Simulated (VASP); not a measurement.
# Si (P6_3/mmc) in VASP: relaxation of cell and atoms with r2SCAN

Aim: the relaxation of cell and atoms of Si with r2SCAN.

Program: VASP 6.6.1. These are calculated values, not measurements. Logs are shortened: lines on timing, memory, paths and dates and some standing lists are left out, and cuts for length are marked.

## Step 1: The cell of the first run

It takes space group P6_3/mmc (No. 194, hexagonal). Conventional cell: a = 2.769 Å, b = 2.769 Å, c = 9.044 Å, α = 90.00°, β = 90.00°, γ = 120.00°. Si (site symmetry -3m) has 12 Si at 2.77 Å within 3.6 Å. Si (site symmetry -6m2) has 12 Si at 2.77 Å within 3.6 Å.

## Step 2: Relaxation of cell and atoms, r2SCAN

File POSCAR:

```
Si
1.0
    2.7691764586      0.0000000000      0.0000000000
   -1.3845882293      2.3981771607      0.0000000000
    0.0000000000      0.0000000000      9.0441303138
Si
4
Direct
    0.0000000000      0.0000000000      0.0000000000
    0.0000000000      0.0000000000      0.5000000000
    0.3333333333      0.6666666667      0.2500000000
    0.6666666667      0.3333333333      0.7500000000
```

File INCAR.step1:

```
PREC     = Accurate       # precision mode
ENCUT    = 600            # plane-wave cutoff, eV
ISMEAR   = -1             # smearing method
SIGMA    = 0.1            # smearing width, eV
LREAL    = F              # projectors in reciprocal space
LASPH    = T              # aspherical terms in the spheres
NELM     = 60             # most SCF steps
GGA      = PE             # functional
ALGO     = Normal         # electronic algorithm
EDIFF    = 1E-4           # SCF threshold, eV
LWAVE    = T              # write WAVECAR
LCHARG   = F              # write CHGCAR
```

File INCAR.step2:

```
PREC     = Accurate       # precision mode
ENCUT    = 600            # plane-wave cutoff, eV
EDIFF    = 1E-6           # SCF threshold, eV
ISMEAR   = -1             # smearing method
SIGMA    = 0.1            # smearing width, eV
LREAL    = F              # projectors in reciprocal space
LASPH    = T              # aspherical terms in the spheres
NELM     = 60             # most SCF steps
ALGO     = Normal         # electronic algorithm
ISIF     = 3              # what is computed and relaxed
LWAVE    = F              # write WAVECAR
LCHARG   = F              # write CHGCAR
METAGGA  = R2SCAN         # meta-GGA
LMIXTAU  = T            
IBRION   = 2              # ionic algorithm
NSW      = 80             # ionic steps
EDIFFG   = -0.01          # ionic threshold
ISTART   = 1
```

File KPOINTS:

```
Automatic mesh
0
Gamma
  13 13 4
```

Potentials or basis: VASP PAW PBE potentials, release 64 (Si).

Launch:

```console
$ cat potpaw_PBE.64/Si/POTCAR > POTCAR
$ cp INCAR.step1 INCAR
$ mpirun -np 1 vasp_std > vasp.out
$ cp INCAR.step2 INCAR
$ mpirun -np 1 vasp_std > vasp.out
```

OUTCAR:

```text
PREC = Accurate
   ENCUT = 600
   EDIFF = 1E-6
   ISMEAR = -1
   LREAL = F
   LASPH = T
   NELM = 60
   ISIF = 3
   METAGGA = R2SCAN
   IBRION = 2
   NSW = 80
   EDIFFG = -0.01
   ISTART = 1

 ion  position               nearest neighbor table
   1  0.000  0.000  0.000-   3 2.77   4 2.77   3 2.77   4 2.77   4 2.77   3 2.77
   2  0.000  0.000  0.500-   3 2.77   4 2.77   3 2.77   4 2.77   4 2.77   3 2.77
   3  0.333  0.667  0.250-   1 2.77   2 2.77   1 2.77   2 2.77   1 2.77   2 2.77
   4  0.667  0.333  0.750-   1 2.77   2 2.77   1 2.77   2 2.77   1 2.77   2 2.77

  LATTYP: Found a hexagonal cell.
 ALAT       =     2.7691764586
 C/A-ratio  =     3.2660000000

  Lattice vectors:

 A1 = (   2.7691764586,   0.0000000000,   0.0000000000)
 A2 = (  -1.3845882293,   2.3981771607,   0.0000000000)
 A3 = (   0.0000000000,   0.0000000000,   9.0441303138)

Analysis of symmetry for initial positions (statically):
=====================================================================
 Subroutine PRICEL returns:
 Original cell was already a primitive cell.

 Routine SETGRP: Setting up the symmetry group for a
 hexagonal supercell.

 Subroutine GETGRP returns: Found 24 space group operations
 (whereof 12 operations were pure point group operations)
 out of a pool of 24 trial point group operations.

The static configuration has the point symmetry D_3d.
 The point group associated with its full space group is D_6h.

Analysis of symmetry for dynamics (positions and initial velocities):
=====================================================================
 Subroutine PRICEL returns:
 Original cell was already a primitive cell.

 Routine SETGRP: Setting up the symmetry group for a
 hexagonal supercell.

 Subroutine GETGRP returns: Found 24 space group operations
 (whereof 12 operations were pure point group operations)
 out of a pool of 24 trial point group operations.

The dynamic configuration has the point symmetry D_3d.
 The point group associated with its full space group is D_6h.

 Subroutine INISYM returns: Found 24 space group operations
 (whereof 12 operations are pure point group operations),
 and found     1 'primitive' translations

----------------------------------------------------------------------------------------

                                     Primitive cell

  volume of cell :      60.0618

  direct lattice vectors                    reciprocal lattice vectors
     2.769176459  0.000000000  0.000000000     0.361118193  0.208491686  0.000000000
    -1.384588229  2.398177161  0.000000000     0.000000000  0.416983372  0.000000000
     0.000000000  0.000000000  9.044130314     0.000000000  0.000000000  0.110568951

  length of vectors
     2.769176459  2.769176459  9.044130314     0.416983372  0.416983372  0.110568951

  position of ions in fractional coordinates (direct lattice)
     0.000000000  0.000000000  0.000000000
     0.000000000  0.000000000  0.500000000
     0.333333333  0.666666667  0.250000000
     0.666666667  0.333333333  0.750000000

  ion indices of the primitive-cell ions
   primitive index   ion index
                 1           1
                 2           2
                 3           3
                 4           4

----------------------------------------------------------------------------------------

 KPOINTS: Automatic mesh

Automatic generation of k-mesh.
 Grid dimensions read from file:
 generate k-points for:   13   13    4

 Generating k-lattice:

  Cartesian coordinates                     Fractional coordinates (reciprocal lattice)
     0.027778323  0.016037822  0.000000000     0.076923077  0.000000000  0.000000000
     0.000000000  0.032075644  0.000000000     0.000000000  0.076923077  0.000000000
     0.000000000  0.000000000  0.027642238     0.000000000  0.000000000  0.250000000

  Length of vectors
     0.032075644  0.032075644  0.027642238

  Shift w.r.t. Gamma in fractional coordinates (k-lattice)
     0.000000000  0.000000000  0.000000000

 Subroutine IBZKPT returns following result:
 ===========================================

 Found     63 irreducible k-points:

 Following reciprocal coordinates:
            Coordinates               Weight
  0.000000  0.000000  0.000000      1.000000
  0.076923 -0.000000  0.000000      6.000000
  0.153846 -0.000000  0.000000      6.000000
  0.230769  0.000000  0.000000      6.000000
  0.307692 -0.000000  0.000000      6.000000
  0.384615 -0.000000  0.000000      6.000000
[... 16 lines left out ...]
  0.076923 -0.000000  0.250000     12.000000
  0.153846 -0.000000  0.250000     12.000000
 [... further k-points ...]
   k-points           NKPTS =     63   k-points in BZ     NKDIM =     63   number of bands    NBANDS=     12
   number of dos      NEDOS =    301   number of ions     NIONS =      4
   total plane-waves  NPLWV =  41472
   dimension x,y,z NGX =    24 NGY =   24 NGZ =   72
   dimension x,y,z NGXF=    48 NGYF=   48 NGZF=  144
   ions per type =               4
   NGX,Y,Z   is equivalent  to a cutoff of  14.41, 14.41, 13.23 a.u.
   NGXF,Y,Z  is equivalent  to a cutoff of  28.82, 28.82, 26.47 a.u.
 SYSTEM =  unknown system
   PREC   = accura    normal or accurate (medium, high low for compatibility)
   ISTART =      1    job   : 0-new  1-cont  2-samecut
   ICHARG =      0    charge: 1-file 2-atom 10-const
   ISPIN  =      1    spin polarized calculation?
   LNONCOLLINEAR =      F non collinear calculations
   LSORBIT =      F    spin-orbit coupling
   LASPH  =      T    aspherical Exc in radial PAW
   ENCUT  =  600.0 eV  44.10 Ry    6.64 a.u.   5.53  5.53 18.06*2*pi/ulx,y,z
   NELM   =     60;   NELMIN=  2; NELMDL=  0     # of ELM steps
   EDIFF  = 0.1E-05   stopping-criterion for ELM
   LREAL  =      F    real-space projection
   EDIFFG = -.1E-01   stopping-criterion for IOM
   NSW    =     80    number of steps for IOM
   IBRION =      2    ionic relax: 0-MD 1-quasi-New 2-CG
   NFREE  =      1    steps in history (QN), initial steepest desc. (CG)
   ISIF   =      3    stress and relaxation
   ISYM   =      2    0-nonsym 1-usesym 2-fastsym
   POTIM  = 0.5000    time-step for ionic-motion
   TEBEG  =    0.0;   TEEND  =   0.0 temperature during run
   PSTRESS=    0.0 pullay stress
   NELECT =      16.0000    total number of electrons
   NUPDOWN=      -1.0000    fix difference up-down
   EMIN   =  10.00;   EMAX   =-10.00  energy-range for DOS
   EFERMI =   0.00;   METHOD = LEGACY
   ISMEAR =    -1;   SIGMA  =   0.10  broadening in eV -4-tet -1-fermi 0-gaus
   EFERMI_NEDOS =   21; number of points for ismear=-14 and -15
   IALGO  =     38    algorithm
   IMIX   =      4    mixing-type and parameters
     AMIX     =   0.40;   BMIX     =  1.00
     AMIX_MAG =   1.60;   BMIX_MAG =  1.00
  volume/ion in A,a.u.               =      15.02       101.33
  Fermi-wavevector in a.u.,A,eV,Ry     =   1.053372  1.990585 15.096934  1.109593
  Thomas-Fermi vector in A             =   2.188491
   LORBIT       =      0    0 simple, 1 ext, 2 COOP (PROOUT), +10 PAW based schemes
   METAGGA = R2SCAN    functional components
   LHFCALC =     F    Hartree Fock is set to
   AEXX    =    0.0000 exact exchange contribution
   IVDW    =     0    specifies the selected vdW correction
   LEPSILON=     F    determine dielectric tensor
   LRPA    =     F    only Hartree local field effects (RPA)
 conjugate gradient relaxation of ions
 non-spin polarized calculation
  energy-cutoff  :      600.00
  volume of cell :       60.06
 maximum number of plane-waves:      2046
 NGX is ok and might be reduce to    24
   NGX = 11   NGY = 11   NGZ = 37

--------------------------------------- Ionic step        1  -------------------------------------------

 number of electron      16.0000001 magnetization

 Free energy of the ion-electron system (eV)
  ---------------------------------------------------
  ext. energy  EPLUGINS =         0.00000000
  ---------------------------------------------------
  free energy    TOTEN  =       -32.09153545 eV

  energy without entropy =      -32.04121007  energy(sigma->0) =      -32.06637276

 E-fermi :   9.6702     XC(G=0): -11.8087

 val. band max:        9.6398709058   @ k =   0.3077   0.3077   0.0000
 cond. band min:       9.7030595225   @ k =   0.3846   0.1538   0.0000
 fundamental gap:      0.0631886167
 Fermi energy:         9.6702400854

 k-point     1 :       0.0000    0.0000    0.0000
  band No.  band energies     occupation
      1      -5.2897      2.00000
      2      -3.4078      2.00000
      3      -3.4078      2.00000
      4       1.8045      2.00000
      5       2.5179      2.00000
      6      11.0845      0.00000
      7      11.0858      0.00000
      8      18.2708      0.00000
      9      18.2708      0.00000
     10      18.8786      0.00000
     11      18.8786      0.00000
     12      19.5746      0.00000
[... 331 lines left out ...]
 k-point    24 :       0.1538   -0.0000    0.2500
  band No.  band energies     occupation
      1      -4.5368      2.00000
      2      -3.5967      2.00000
      3      -1.7300      2.00000
      4       1.0249      2.00000
      5       4.7317      2.00000
      6       9.1497      1.98909
      7      13.1746      0.00000
      8      13.9316      0.00000
      9      14.4286      0.00000
     10      15.6885      0.00000
     11      15.9084      0.00000
     12      16.7132      0.00000

 [... further k-points ...]
[... 5 lines left out ...]
  --------------------------------------------------------------------------------------
  -------------------------------------------------------------------------------------
  Total       -2.5273063     -2.5273063     -1.8969314      0.0000000      0.0000000      0.0000000
  in kB      -67.4170522    -67.4170522    -50.6015128      0.0000000      0.0000000      0.0000000
  external PRESSURE =     -61.8118724 kB  Pullay stress =       0.0000000 kB
[... 213 lines left out ...]
  energy  without entropy=      -32.1526803601  energy(sigma->0) =      -32.17562284

--------------------------------------- Ionic step        7  -------------------------------------------

 number of electron      16.0000000 magnetization

 Free energy of the ion-electron system (eV)
  ---------------------------------------------------
  ext. energy  EPLUGINS =         0.00000000
  ---------------------------------------------------
  free energy    TOTEN  =       -32.19867506 eV

  energy without entropy =      -32.15298059  energy(sigma->0) =      -32.17582783

 E-fermi :  10.8379     XC(G=0): -12.1956

 val. band max:       10.8048131764   @ k =   0.2308   0.2308   0.2500
 cond. band min:      10.9731293526   @ k =   0.1538   0.1538   0.2500
 fundamental gap:      0.1683161761
 Fermi energy:        10.8379240430

 k-point     1 :       0.0000    0.0000    0.0000
  band No.  band energies     occupation
      1      -4.9829      2.00000
      2      -3.0386      2.00000
      3      -3.0318      2.00000
      4       2.4515      2.00000
      5       2.9784      2.00000
      6      11.9381      0.00003
      7      11.9394      0.00003
      8      20.4863      0.00000
      9      20.4863      0.00000
     10      21.0120      0.00000
     11      21.0120      0.00000
     12      21.9361      0.00000
[... 331 lines left out ...]
 k-point    24 :       0.1538   -0.0000    0.2500
  band No.  band energies     occupation
      1      -4.1806      2.00000
      2      -3.2079      2.00000
      3      -1.2765      2.00000
      4       1.5801      2.00000
      5       5.3755      2.00000
      6       9.9510      1.99972
      7      14.6794      0.00000
      8      15.2998      0.00000
      9      15.8520      0.00000
     10      17.4197      0.00000
     11      17.7694      0.00000
     12      18.6054      0.00000

 [... further k-points ...]
[... 5 lines left out ...]
  --------------------------------------------------------------------------------------
  -------------------------------------------------------------------------------------
  Total        0.0226435      0.0226435      0.0200311      0.0000000      0.0000000      0.0000000
  in kB        0.6585889      0.6585889      0.5826078      0.0000000      0.0000000      0.0000000
  external PRESSURE =       0.6332618 kB  Pullay stress =       0.0000000 kB
[... 19 lines left out ...]
  FREE ENERGIE OF THE ION-ELECTRON SYSTEM (eV)
  ---------------------------------------------------
  free  energy   TOTEN  =       -32.1986750638 eV

  energy  without entropy=      -32.1529805921  energy(sigma->0) =      -32.17582783

 reached required accuracy - stopping structural energy minimisation
```

Wall time 8.4 min (1 thread of Intel Xeon Platinum 8259CL at 2.50GHz (Skylake/Cascade Lake), shared host); peak memory 0.22 GiB.

What came out:

```yaml
Free_energy: -32.1987 eV
Relaxed_volume: 13.77 Å³/atom
Relaxed_cell: a = 2.675 Å, b = 2.675 Å, c = 8.886 Å, α = 90.00°, β = 90.00°, γ = 120.00°
Space_group_after_relaxing_to_0.05_Å: P6_3/mmc (No. 194)
Energy_gained_by_relaxing: 26.8 meV/atom
Ionic_steps: 7
Pressure_after_relaxing: 0.1 GPa
```

Step by step:
| step | energy change (eV) | largest force (eV/Å) | pressure (GPa) | volume (Å³) |
| --- | --- | --- | --- | --- |
| 1 | 0.0000 | 0.0000 | -6.18 | 60.06 |
| 2 | -0.1057 | 0.0000 | -0.08 | 55.16 |
| 3 | -0.1057 | 0.0000 | 0.06 | 55.06 |
| 4 | -0.1069 | 0.0000 | 0.07 | 55.08 |
| 5 | -0.1071 | 0.0000 | 0.07 | 55.08 |
| 6 | -0.1070 | 0.0000 | 0.06 | 55.09 |
| 7 | -0.1071 | 0.0000 | 0.06 | 55.09 |

Final structure:
```cif
data_structure
_symmetry_space_group_name_H-M 'P 1'
_symmetry_Int_Tables_number 1
_cell_length_a 2.6754
_cell_length_b 2.6754
_cell_length_c 8.8864
_cell_angle_alpha 90.000
_cell_angle_beta 90.000
_cell_angle_gamma 120.000
_cell_volume 55.09
loop_
_atom_site_label
_atom_site_type_symbol
_atom_site_fract_x
_atom_site_fract_y
_atom_site_fract_z
_atom_site_occupancy
Si1 Si 0.00000 0.00000 0.00000 1
Si2 Si 0.00000 0.00000 0.50000 1
Si3 Si 0.33333 0.66667 0.25000 1
Si4 Si 0.66667 0.33333 0.75000 1
```

Levels at points of the mesh, in eV from the Fermi level:
| k point | band 4 | band 5 | band 6 | band 7 | band 8 | band 9 | band 10 | band 11 | band 12 |
| --- | --- | --- | --- | --- | --- | --- | --- | --- | --- |
| (0.00, 0.00, 0.00) | -8.39 | -7.86 | 1.10 | 1.10 | 9.65 | 9.65 | 10.17 | 10.17 | 11.10 |
| (0.00, 0.00, 0.50) | -11.47 | -3.91 | -3.91 | 6.74 | 6.74 | 9.95 | 9.95 | 9.95 | 9.95 |

Caveat: the bands computed are all filled at some k points, so no gap is given; the PAW data sets were made with another functional, which shifts forces and pressure a little.

A closer look at the VASP input:

There is a warning in the output of the VASP run above:

```
Your highest band is occupied at some k-points! Unless you are
performing a calculation for an insulator or semiconductor, without
unoccupied bands, you have included TOO FEW BANDS!! Please increase
the parameter NBANDS in file INCAR to ensure that the highest band
is unoccupied at all k-points. It is always recommended to include
a few unoccupied bands to accelerate the convergence of
molecular-dynamics runs (even for insulators or semiconductors),
since the presence of unoccupied bands improves wavefunction
prediction and helps to suppress 'band-crossings'.
```

With 12 bands the highest one wasn't always empty. A run without an empty band can't tell whether further states should be occupied, and if they should, its results are off.

So the calculation was run again with this line in the INCAR, and nothing else changed:

```
NBANDS = 18
```

The warning no longer appears.

|  | first run | second run |
| --- | --- | --- |
| energy per atom, σ → 0 (eV) | -8.0440 | -8.0440 |
| relaxed volume per atom (Å³) | 13.77 | 13.77 |
| relaxed length of the first cell vector (Å) | 2.675 | 2.676 |
| relaxed length of the third cell vector (Å) | 8.886 | 8.885 |

Here the values hardly move, which could only be known by checking.

Both runs used VASP 6.6.1, the later one in a build with local bug fixes. The second took 8.0 min on one core of an Intel Xeon Platinum 8375C, on a shared host.
